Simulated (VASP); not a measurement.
# Se in VASP: further runs

The runs below take Se through relaxation of cell and atoms, single point, with PBE.

Program: VASP 6.6.1. These are calculated values, not measurements. Logs are shortened: lines on timing, memory, paths and dates and some standing lists are left out, and cuts for length are marked.

### 1 The cell of the first run

It takes space group P6_3mc (No. 186, hexagonal). The conventional cell has a = 3.642 Å, b = 3.642 Å, c = 10.011 Å, α = 90.00°, β = 90.00°, γ = 120.00°. Se (site symmetry 3m) has 3 Se at 2.10 Å within 2.8 Å. Se (site symmetry 3m) has 3 Se at 2.10 Å within 2.8 Å.

### 2 Relaxation of cell and atoms, PBE

Contents of INCAR:

```
ALGO     = Normal         # electronic algorithm
EDIFF    = 1E-6           # SCF threshold, eV
EDIFFG   = -0.04          # ionic threshold
ENCUT    = 600            # plane-wave cutoff, eV
GGA      = PE             # functional
IBRION   = 2              # ionic algorithm
ISIF     = 3              # what is computed and relaxed
ISMEAR   = 0              # smearing method
LASPH    = T              # aspherical terms in the spheres
LCHARG   = F              # write CHGCAR
LREAL    = F              # projectors in reciprocal space
LWAVE    = F              # write WAVECAR
NELM     = 100            # most SCF steps
NSW      = 90             # ionic steps
PREC     = Accurate       # precision mode
SIGMA    = 0.1            # smearing width, eV
```

Contents of KPOINTS:

```
k-points
0
Gamma
  6 6 2
```

Contents of POSCAR:

```
Se
1.0
    3.6415298047      0.0000000000      0.0000000000
   -1.8207649024      3.1536573195      0.0000000000
    0.0000000000      0.0000000000     10.0105260254
Se
4
Direct
    0.0000000000      0.0000000000      0.0000000000
    0.0000000000      0.0000000000      0.5000000000
    0.3333333333      0.6666666667      0.0050000000
    0.6666666667      0.3333333333      0.5050000000
```

Potentials or basis: VASP PAW PBE potentials, release 64 (Se).

On the command line:

```bash
> cat potpaw_PBE.64/Se/POTCAR > POTCAR
> mpirun -np 1 vasp_std > vasp.out
```

OUTCAR:

```text
EDIFF = 1E-6
   EDIFFG = -0.04
   ENCUT = 600
   GGA = PE
   IBRION = 2
   ISIF = 3
   ISMEAR = 0
   LASPH = T
   LREAL = F
   NELM = 100
   NSW = 90
   PREC = Accurate

 ion  position               nearest neighbor table
   1  0.000  0.000  0.000-   3 2.10   3 2.10   3 2.10
   2  0.000  0.000  0.500-   4 2.10   4 2.10   4 2.10
   3  0.333  0.667  0.005-   1 2.10   1 2.10   1 2.10
   4  0.667  0.333  0.505-   2 2.10   2 2.10   2 2.10

  LATTYP: Found a hexagonal cell.
 ALAT       =     3.6415298047
 C/A-ratio  =     2.7489891783

  Lattice vectors:

 A1 = (   3.6415298047,   0.0000000000,   0.0000000000)
 A2 = (  -1.8207649024,   3.1536573195,   0.0000000000)
 A3 = (   0.0000000000,   0.0000000000,  10.0105260254)

Analysis of symmetry for initial positions (statically):
=====================================================================
 Subroutine PRICEL returns:
 Original cell was already a primitive cell.

 Routine SETGRP: Setting up the symmetry group for a
 hexagonal supercell.

 Subroutine GETGRP returns: Found 12 space group operations
 (whereof  6 operations were pure point group operations)
 out of a pool of 24 trial point group operations.

The static configuration has the point symmetry C_3v.
 The point group associated with its full space group is C_6v.

Analysis of symmetry for dynamics (positions and initial velocities):
=====================================================================
 Subroutine PRICEL returns:
 Original cell was already a primitive cell.

 Routine SETGRP: Setting up the symmetry group for a
 hexagonal supercell.

 Subroutine GETGRP returns: Found 12 space group operations
 (whereof  6 operations were pure point group operations)
 out of a pool of 24 trial point group operations.

The dynamic configuration has the point symmetry C_3v.
 The point group associated with its full space group is C_6v.

 Subroutine INISYM returns: Found 12 space group operations
 (whereof  6 operations are pure point group operations),
 and found     1 'primitive' translations

----------------------------------------------------------------------------------------

                                     Primitive cell

  volume of cell :     114.9623

  direct lattice vectors                    reciprocal lattice vectors
     3.641529805  0.000000000  0.000000000     0.274609863  0.158546078  0.000000000
    -1.820764902  3.153657320  0.000000000     0.000000000  0.317092156  0.000000000
     0.000000000  0.000000000 10.010526025     0.000000000  0.000000000  0.099894850

  length of vectors
     3.641529805  3.641529805 10.010526025     0.317092156  0.317092156  0.099894850

  position of ions in fractional coordinates (direct lattice)
     0.000000000  0.000000000  0.000000000
     0.000000000  0.000000000  0.500000000
     0.333333333  0.666666667  0.005000000
     0.666666667  0.333333333  0.505000000

  ion indices of the primitive-cell ions
   primitive index   ion index
                 1           1
                 2           2
                 3           3
                 4           4

----------------------------------------------------------------------------------------

 KPOINTS: k-points

Automatic generation of k-mesh.
 Grid dimensions read from file:
 generate k-points for:    6    6    2

 Generating k-lattice:

  Cartesian coordinates                     Fractional coordinates (reciprocal lattice)
     0.045768310  0.026424346  0.000000000     0.166666667 -0.000000000  0.000000000
     0.000000000  0.052848693  0.000000000     0.000000000  0.166666667  0.000000000
     0.000000000  0.000000000  0.049947425     0.000000000  0.000000000  0.500000000

  Length of vectors
     0.052848693  0.052848693  0.049947425

  Shift w.r.t. Gamma in fractional coordinates (k-lattice)
     0.000000000  0.000000000  0.000000000

 Subroutine IBZKPT returns following result:
 ===========================================

 Found     14 irreducible k-points:

 Following reciprocal coordinates:
            Coordinates               Weight
  0.000000  0.000000  0.000000      1.000000
  0.166667  0.000000  0.000000      6.000000
  0.333333  0.000000  0.000000      6.000000
  0.500000  0.000000  0.000000      3.000000
  0.166667  0.166667  0.000000      6.000000
  0.333333  0.166667  0.000000     12.000000
  0.333333  0.333333  0.000000      2.000000
  0.000000  0.000000  0.500000      1.000000
  0.166667  0.000000  0.500000      6.000000
  0.333333  0.000000  0.500000      6.000000
  0.500000  0.000000  0.500000      3.000000
  0.166667  0.166667  0.500000      6.000000
  0.333333  0.166667  0.500000     12.000000
  0.333333  0.333333  0.500000      2.000000
   k-points           NKPTS =     14   k-points in BZ     NKDIM =     14   number of bands    NBANDS=     16
   number of dos      NEDOS =    301   number of ions     NIONS =      4
   total plane-waves  NPLWV =  72000
   dimension x,y,z NGX =    30 NGY =   30 NGZ =   80
   dimension x,y,z NGXF=    60 NGYF=   60 NGZF=  160
   ions per type =               4
   NGX,Y,Z   is equivalent  to a cutoff of  13.70, 13.70, 13.29 a.u.
   NGXF,Y,Z  is equivalent  to a cutoff of  27.39, 27.39, 26.57 a.u.
 SYSTEM =  unknown system
   PREC   = accura    normal or accurate (medium, high low for compatibility)
   ISTART =      0    job   : 0-new  1-cont  2-samecut
   ICHARG =      2    charge: 1-file 2-atom 10-const
   ISPIN  =      1    spin polarized calculation?
   LNONCOLLINEAR =      F non collinear calculations
   LSORBIT =      F    spin-orbit coupling
   LASPH  =      T    aspherical Exc in radial PAW
   ENCUT  =  600.0 eV  44.10 Ry    6.64 a.u.   7.27  7.27 19.99*2*pi/ulx,y,z
   NELM   =    100;   NELMIN=  2; NELMDL= -5     # of ELM steps
   EDIFF  = 0.1E-05   stopping-criterion for ELM
   LREAL  =      F    real-space projection
   EDIFFG = -.4E-01   stopping-criterion for IOM
   NSW    =     90    number of steps for IOM
   IBRION =      2    ionic relax: 0-MD 1-quasi-New 2-CG
   NFREE  =      1    steps in history (QN), initial steepest desc. (CG)
   ISIF   =      3    stress and relaxation
   ISYM   =      2    0-nonsym 1-usesym 2-fastsym
   POTIM  = 0.5000    time-step for ionic-motion
   TEBEG  =    0.0;   TEEND  =   0.0 temperature during run
   PSTRESS=    0.0 pullay stress
   NELECT =      24.0000    total number of electrons
   NUPDOWN=      -1.0000    fix difference up-down
   EMIN   =  10.00;   EMAX   =-10.00  energy-range for DOS
   EFERMI =   0.00;   METHOD = LEGACY
   ISMEAR =     0;   SIGMA  =   0.10  broadening in eV -4-tet -1-fermi 0-gaus
   EFERMI_NEDOS =   21; number of points for ismear=-14 and -15
   IALGO  =     38    algorithm
   IMIX   =      4    mixing-type and parameters
     AMIX     =   0.40;   BMIX     =  1.00
     AMIX_MAG =   1.60;   BMIX_MAG =  1.00
  volume/ion in A,a.u.               =      28.74       193.95
  Fermi-wavevector in a.u.,A,eV,Ry     =   0.971166  1.835238 12.832518  0.943163
  Thomas-Fermi vector in A             =   2.101361
   LORBIT       =      0    0 simple, 1 ext, 2 COOP (PROOUT), +10 PAW based schemes
   GGA     = PE    functional components
   LHFCALC =     F    Hartree Fock is set to
   AEXX    =    0.0000 exact exchange contribution
   IVDW    =     0    specifies the selected vdW correction
   LEPSILON=     F    determine dielectric tensor
   LRPA    =     F    only Hartree local field effects (RPA)
 conjugate gradient relaxation of ions
 non-spin polarized calculation
 Gauss-broadening in eV      SIGMA  =   0.10
  energy-cutoff  :      600.00
  volume of cell :      114.96
 maximum number of plane-waves:      3873
 NGX is ok and might be reduce to    30
   NGX = 15   NGY = 15   NGZ = 39

--------------------------------------- Ionic step        1  -------------------------------------------

 number of electron      24.0000000 magnetization

 Free energy of the ion-electron system (eV)
  ---------------------------------------------------
  ext. energy  EPLUGINS =         0.00000000
  ---------------------------------------------------
  free energy    TOTEN  =        -3.60127745 eV

  energy without entropy =       -3.57736816  energy(sigma->0) =       -3.58932280

------------------------ aborting loop because EDIFF is reached ----------------------------------------

  FORCE on cell =-STRESS in cart. coord.  units (eV):
  Direction    XX          YY          ZZ          XY          YZ          ZX
  --------------------------------------------------------------------------------------
  -------------------------------------------------------------------------------------
  Total       52.2941002     52.2941002     -0.0106170     -0.0000000      0.0000000      0.0000000
  in kB      728.7994043    728.7994043     -0.1479638     -0.0000000      0.0000000      0.0000000
  external PRESSURE =     485.8169483 kB  Pullay stress =       0.0000000 kB
[... 95 lines left out ...]
  FREE ENERGIE OF THE ION-ELECTRON SYSTEM (eV)
  ---------------------------------------------------
  free  energy   TOTEN  =       -12.0057371677 eV

  energy  without entropy=      -11.9647826662  energy(sigma->0) =      -11.98525992

 E-fermi :  -0.1000     XC(G=0):  -6.6708

 val. band max:       -0.1663378134   @ k =   0.1667   0.0000   0.0000
 cond. band min:       0.1521578748   @ k =   0.0000   0.0000   0.0000
 fundamental gap:      0.3184956882
 Fermi energy:        -0.0999514343

 k-point     1 :       0.0000    0.0000    0.0000
  band No.  band energies     occupation
      1     -15.1264      2.00000
      2     -15.1082      2.00000
      3     -10.0852      2.00000
      4     -10.0796      2.00000
      5      -4.3941      2.00000
      6      -4.3941      2.00000
[... 8 lines left out ...]
     15       0.3513      0.00000
     16       0.4616      0.00000
[... 230 lines left out ...]
  band No.  band energies     occupation
      1     -13.2553      2.00000
      2     -13.2553      2.00000
      3     -13.2520      2.00000
      4     -13.2520      2.00000
      5      -5.8321      2.00000
      6      -5.8321      2.00000
[... 8 lines left out ...]
     15       3.3553      0.00000
     16       3.3553      0.00000

[... ionic steps 4 to 19 ...]

--------------------------------------- Ionic step       20  -------------------------------------------

 number of electron      23.9999997 magnetization

------------------------ aborting loop because EDIFF is reached ----------------------------------------

  FORCE on cell =-STRESS in cart. coord.  units (eV):
  Direction    XX          YY          ZZ          XY          YZ          ZX
  --------------------------------------------------------------------------------------
  -------------------------------------------------------------------------------------
  Total        0.0849452      0.0849452     -0.1692241     -0.0000000      0.0000000      0.0000000
  in kB        0.8589071      0.8589071     -1.7110773     -0.0000000      0.0000000      0.0000000
  external PRESSURE =       0.0022456 kB  Pullay stress =       0.0000000 kB
[... 61 lines left out ...]
  energy  without entropy=      -12.8712690423  energy(sigma->0) =      -12.87365970

--------------------------------------- Ionic step       22  -------------------------------------------

 number of electron      23.9999998 magnetization

 Free energy of the ion-electron system (eV)
  ---------------------------------------------------
  ext. energy  EPLUGINS =         0.00000000
  ---------------------------------------------------
  free energy    TOTEN  =       -12.87641736 eV

  energy without entropy =      -12.87165791  energy(sigma->0) =      -12.87403763

 E-fermi :   0.7470     XC(G=0):  -7.0029

 val. band max:        0.6668351686   @ k =   0.0000   0.0000   0.0000
 cond. band min:       0.8320576607   @ k =   0.1667   0.0000   0.0000
 fundamental gap:      0.1652224920
 Fermi energy:         0.7469567372

 k-point     1 :       0.0000    0.0000    0.0000
  band No.  band energies     occupation
      1     -14.8313      2.00000
      2     -14.8042      2.00000
      3      -9.6626      2.00000
      4      -9.6191      2.00000
      5      -3.7461      2.00000
      6      -3.7461      2.00000
[... 8 lines left out ...]
     15       0.6668      1.74282
     16       0.6668      1.74282
[... 276 lines left out ...]
  FREE ENERGIE OF THE ION-ELECTRON SYSTEM (eV)
  ---------------------------------------------------
  free  energy   TOTEN  =       -12.8764173568 eV

  energy  without entropy=      -12.8716579111  energy(sigma->0) =      -12.87403763

 reached required accuracy - stopping structural energy minimisation
```

Run time: 12 min. Hardware: 1 thread of AMD EPYC 7R13, shared host; peak memory 0.23 GiB.

Results:

| Property | Result |
| --- | --- |
| Free energy | -12.8764 eV |
| Relaxed volume | 39.59 Å³/atom |
| Relaxed cell | a = 4.304 Å, b = 4.304 Å, c = 9.873 Å, α = 90.00°, β = 90.00°, γ = 120.00° |
| Space group after relaxing (to 0.1 Å) | P6_3mc (No. 186) |
| Energy gained by relaxing | 2318.8 meV/atom |
| Ionic steps | 22 |
| Pressure after relaxing | 0.0 GPa |
| Largest force after relaxing | 0.010 eV/Å |

Forces in eV/Å, atoms in the order of the input:
```
Se   0.000  0.000  0.010
Se   0.000  0.000  0.010
Se   0.000  0.000 -0.010
Se   0.000  0.000 -0.010
```

Stress tensor (GPa, compression positive):
```
 0.04  0.00  0.00
 0.00  0.04  0.00
 0.00  0.00 -0.15
```

Step by step:
| step | energy change (eV) | largest force (eV/Å) | pressure (GPa) | volume (Å³) |
| --- | --- | --- | --- | --- |
| 1 | 0.0000 | 0.7902 | 48.58 | 114.96 |
| 2 | -3.0893 | 0.0223 | -4.28 | 305.67 |
| 3 | -8.4045 | 0.3671 | -2.32 | 182.67 |
| 4 | -8.4932 | 0.3735 | -1.36 | 177.46 |
| 5 | -8.5298 | 0.3864 | 0.12 | 171.10 |
| 6 | -8.5297 | 0.3833 | -0.20 | 172.34 |
| 7 | -8.5599 | 0.5368 | -0.20 | 172.21 |
| 8 | -8.7004 | 0.8399 | -0.16 | 171.83 |
| 9 | -9.0050 | 0.6262 | -0.44 | 171.06 |
| 10 | -9.0695 | 0.7750 | -2.95 | 169.54 |
| 11 | -9.1589 | 0.1975 | -1.45 | 170.36 |
| 12 | -9.1740 | 0.0565 | -2.01 | 170.08 |
| 13 | -9.1875 | 0.1125 | -1.99 | 169.13 |
| 14 | -9.2112 | 0.3228 | -1.86 | 166.30 |
| 15 | -9.2124 | 0.3944 | -1.80 | 165.47 |
| 16 | -9.2320 | 0.3339 | -1.51 | 164.21 |
| 17 | -9.2691 | 0.1429 | -0.57 | 160.48 |
| 18 | -9.2328 | 0.2840 | 1.74 | 153.17 |
| 19 | -9.2746 | 0.0399 | -0.04 | 158.59 |
| 20 | -9.2746 | 0.0322 | 0.00 | 158.45 |
| 21 | -9.2748 | 0.0266 | 0.00 | 158.43 |
| 22 | -9.2751 | 0.0101 | -0.02 | 158.36 |

Final structure:
```
Se
1.0
     4.30371    0.00000    0.00000
    -2.15186    3.72713    0.00000
     0.00000    0.00000    9.87258
Se
4
Direct
  0.00000 0.00000 0.96736
  0.00000 0.00000 0.46736
  0.33333 0.66667 0.03764
  0.66667 0.33333 0.53764
```

Levels at points of the mesh, in eV from the Fermi level:
```csv
k point,band 8,band 9,band 10,band 11,band 12,band 13,band 14,band 15,band 16
"(0.00, 0.00, 0.00)",-4.48,-3.65,-3.10,-0.71,-0.27,-0.12,-0.12,-0.08,-0.08
"(0.50, 0.00, 0.00)",-4.30,-2.38,-2.30,-1.80,-1.61,2.04,2.05,2.10,2.20
"(0.00, 0.00, 0.50)",-4.49,-3.41,-3.41,-0.44,-0.44,-0.10,-0.10,-0.10,-0.10
"(0.50, 0.00, 0.50)",-4.34,-2.35,-2.35,-1.70,-1.70,2.08,2.08,2.13,2.13
```

Caveat: the volume moved by over 15 % at a fixed basis, so the end points are rough; the highest band isn't always empty, so the run may have too few bands; this functional lacks dispersion, which binds layers or chains, so the pressure and a relaxed spacing across them are unreliable.

[end of part 1 of 2]

Checking the settings:

There is a warning in the output of one of the VASP runs behind these results (Se, PBE, 6×6×2 mesh):

```
Your highest band is occupied at some k-points! Unless you are
performing a calculation for an insulator or semiconductor, without
unoccupied bands, you have included TOO FEW BANDS!! Please increase
the parameter NBANDS in file INCAR to ensure that the highest band
is unoccupied at all k-points. It is always recommended to include
a few unoccupied bands to accelerate the convergence of
molecular-dynamics runs (even for insulators or semiconductors),
since the presence of unoccupied bands improves wavefunction
prediction and helps to suppress 'band-crossings'.
```

With 16 bands the highest one wasn't always empty. A run without an empty band can't tell whether further states should be occupied, and if they should, its results are off.

The run was repeated with this line in the INCAR, all else as before:

```
NBANDS = 23
```

The warning no longer appears.

|  | first run | second run |
| --- | --- | --- |
| energy per atom, σ → 0 (eV) | -3.2185 | -3.2185 |
| relaxed volume per atom (Å³) | 39.59 | 39.59 |
| relaxed length of the first cell vector (Å) | 4.304 | 4.304 |
| relaxed length of the third cell vector (Å) | 9.873 | 9.873 |

Here the values hardly move, which could only be known by checking.

Both runs used VASP 6.6.1, the later one in a build with local bug fixes. The second took 8.3 min on one core of an Intel Xeon Platinum 8375C, on a shared host.
